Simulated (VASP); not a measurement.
# CaMn2Bi2: input slips in a magnetic run and what they do, part 2 of 2

Some runs on the magnet CaMn2Bi2 get a fault in the input on purpose. Which of them show, and how? The starting structure is a computed structure from the Materials Project. The reference starts from ferromagnetic moments.

VASP 6.6.1.

Results so far: reference 4.12 μB on Mn; starting moments of zero 0.00 μB on Mn.

### 5. Run with a total moment fixed by a leftover tag (continued)

Level of this step: PBEsol, spin-polarised from a ferromagnetic start; plane waves and PAW (Bi_d, Mn_pv, Ca_sv) (VASP).

Parts of OUTCAR (step 5):

```text
  Total       -9.8361809     -9.8361809    -10.4976086      0.0000000      0.0000000      0.0000000
  in kB     -110.0048632   -110.0048632   -117.4020699      0.0000000      0.0000000      0.0000000
  external PRESSURE =    -112.4705987 kB  Pullay stress =       0.0000000 kB

 POSITION                                       TOTAL-FORCE (eV/Angst)
 -----------------------------------------------------------------------------------
     -0.00000      2.67104      5.80580        -0.000000      0.000000     -1.605404
      2.31319      1.33552      1.92299         0.000000     -0.000000      1.605404
     -0.00000      2.67104      2.93126         0.000000     -0.000000      0.739629
      2.31319      1.33552      4.79753        -0.000000      0.000000     -0.739629
      0.00000      0.00000      0.00000        -0.000000      0.000000     -0.000000
 -----------------------------------------------------------------------------------
    total drift:                               -0.000000      0.000000      0.000000

  FREE ENERGIE OF THE ION-ELECTRON SYSTEM (eV)
  ---------------------------------------------------
  free  energy   TOTEN  =       -26.2329313852 eV

  energy  without entropy=      -26.2245951586  energy(sigma->0) =      -26.23015264

 magnetization (x)
# of ion       s       p       d       tot
------------------------------------------
    1        0.000  -0.034  -0.000  -0.034
    2        0.000  -0.034  -0.000  -0.034
    3        0.000   0.001   0.078   0.079
    4        0.000   0.001   0.078   0.079
    5        0.000  -0.000  -0.015  -0.015
--------------------------------------------------
tot          0.002  -0.068   0.141   0.075

[... 2 parts as in an earlier step ...]

[... 1 further part left out ...]
[key lines of the parts left out:]
E-fermi :   4.7552
```

A total moment fixed by a leftover tag: the moments inside the Mn spheres have a mean size of 0.08 μB, and the cell carries 0.00 μB.

### 6. Run with spin polarisation switched off

A slip made on purpose: spin polarisation switched off. Against step 2 the input has no ISPIN and no MAGMOM (also changed: NELM, NBANDS and LMAXMIX).

Input file INCAR:

```
SYSTEM = CaMn2Bi2
PREC = Accurate
ENCUT = 400
EDIFF = 1E-06
NELM = 60
ISMEAR = 1
SIGMA = 0.1
LREAL = .FALSE.
ALGO = Normal
GGA = PS
NBANDS = 40
LORBIT = 11
LWAVE = .FALSE.
LCHARG = .FALSE.
KPAR = 4
```

Input file POSCAR:

```
CaMn2Bi2
1.0
    4.6263818529      0.0000000000      0.0000000000
   -2.3131909265      4.0065642123      0.0000000000
    0.0000000000      0.0000000000      7.7287920000
Bi Mn Ca
2 2 1
Direct
    0.3333333333      0.6666666667      0.7511910000
    0.6666666667      0.3333333333      0.2488090000
    0.3333333333      0.6666666667      0.3792650000
    0.6666666667      0.3333333333      0.6207350000
    0.0000000000      0.0000000000      0.0000000000
```

Input file KPOINTS:

```
Automatic mesh
0
Gamma
8 8 4
0 0 0
```

PAW data sets: Bi_d, Mn_pv and Ca_sv (PBE family, release 64).

Launch:

```bash
$ mpirun -np 4 vasp_std
```

Output:

```text
[... set-up lines as in an earlier step ...]
 entering main loop
       N       E                     dE             d eps       ncg     rms          rms(c)
DAV:   1     0.719473142652E+03    0.71947E+03   -0.31767E+04  2896   0.161E+03
DAV:   2     0.360471571131E+02   -0.68343E+03   -0.66972E+03  2824   0.507E+02
DAV:   3    -0.265253873019E+02   -0.62573E+02   -0.60751E+02  3592   0.168E+02
DAV:   4    -0.296312356199E+02   -0.31058E+01   -0.30593E+01  4184   0.360E+01
[...]
DAV:  13    -0.261846381866E+02   -0.21715E-04   -0.19555E-04  3264   0.941E-02    0.573E-02
DAV:  14    -0.261846404346E+02   -0.22480E-05   -0.51691E-05  4088   0.435E-02    0.197E-02
DAV:  15    -0.261846397498E+02    0.68483E-06   -0.88258E-06  3112   0.243E-02
   1 F= -.26184640E+02 E0= -.26182768E+02  d E =-.561520E-02
```

Wall time 67 s (4 MPI ranks of Intel Xeon Platinum 8488C (Sapphire Rapids), shared host); peak memory 1.1 GiB.

From OUTCAR (step 6):

```text
  Total      -10.3837986    -10.3837986    -11.4329649      0.0000000      0.0000000      0.0000000
  in kB     -116.1292542   -116.1292542   -127.8628116      0.0000000      0.0000000      0.0000000
  external PRESSURE =    -120.0404400 kB  Pullay stress =       0.0000000 kB

 POSITION                                       TOTAL-FORCE (eV/Angst)
 -----------------------------------------------------------------------------------
     -0.00000      2.67104      5.80580         0.000000     -0.000000     -1.726779
      2.31319      1.33552      1.92299        -0.000000      0.000000      1.726779
     -0.00000      2.67104      2.93126        -0.000000      0.000000      0.884985
      2.31319      1.33552      4.79753         0.000000     -0.000000     -0.884985
      0.00000      0.00000      0.00000        -0.000000      0.000000      0.000000
 -----------------------------------------------------------------------------------
    total drift:                               -0.000000      0.000000      0.000000

  FREE ENERGIE OF THE ION-ELECTRON SYSTEM (eV)
  ---------------------------------------------------
  free  energy   TOTEN  =       -26.1846397498 eV

  energy  without entropy=      -26.1790245494  energy(sigma->0) =      -26.18276802

[... 1 part as in an earlier step ...]

[... 2 further parts left out ...]
[key lines of the parts left out:]
E-fermi :   4.6129
```

Without spin polarisation there are no moments by construction; the energy lies +654.0 meV an atom from the reference.

### 7. The runs compared

```tsv
run	ended	mean size of the moment on Mn (μB)	cell (μB)	gap on the mesh (eV)	core minutes
reference	converged	4.12	9.2	none	8.47
a list of starting moments that is one short	stopped by VASP	-	-	-	0.6
starting moments of zero	converged	0.0	0.0	none	12.3
a total moment fixed by a leftover tag	converged	0.08	0.0	-	11.9
spin polarisation switched off	converged	0.0	-	none	4.47
```

Core minutes are wall time times ranks of the run shown, on a shared host.

### 8. Results

```json
{
 "mean size of the moment on Mn, reference": "4.12 μB",
 "mean size of the moment on Mn, starting moments of zero": "0.00 μB",
 "mean size of the moment on Mn, a total moment fixed by a leftover tag": "0.08 μB",
 "mean size of the moment on Mn, spin polarisation switched off": "0.00 μB",
 "run with a list of starting moments that is one short": "stopped by VASP"
}
```

In words: VASP stopped by itself in the run with a list of starting moments that is one short. Finished, but with signs in the output that stand out against the reference: starting moments of zero, with the Mn moment changed from 4.12 to 0.00 μB and the energy by +654 meV an atom (signs: no moments, where the reference has up to 4.12 μB, a stress of up to 12.8 GPa and forces of up to 1.73 eV/Å); a total moment fixed by a leftover tag, with the Mn moment changed from 4.12 to 0.08 μB and the energy by +644 meV an atom (signs: a largest site moment of 0.08 μB against 4.12 μB, a stress of up to 11.7 GPa and forces of up to 1.61 eV/Å); spin polarisation switched off, with the Mn moment changed from 4.12 to 0.00 μB and the energy by +654 meV an atom (signs: no moments, where the reference has up to 4.12 μB, a stress of up to 12.8 GPa and forces of up to 1.73 eV/Å). Another run with the same input but another start ends lower by 99 meV an atom, with moments of up to 4.0 μB that cancel in the cell; so the state that PBEsol gives here isn't the lowest. Further runs on this material are not shown.

[Lines on the potential files, build, host, timing and source positions are cut from VASP's logs without a mark.]

[Logs are printed without paths, hosts, clocks, repeated set-up lines and the standing remarks that a program may print on its own settings, such as how far it seeks lower states.]

[Hosts, paths, dates, database ids (printed as entryN), source tags and the programs' standing remarks are cut or masked in the printed files.]
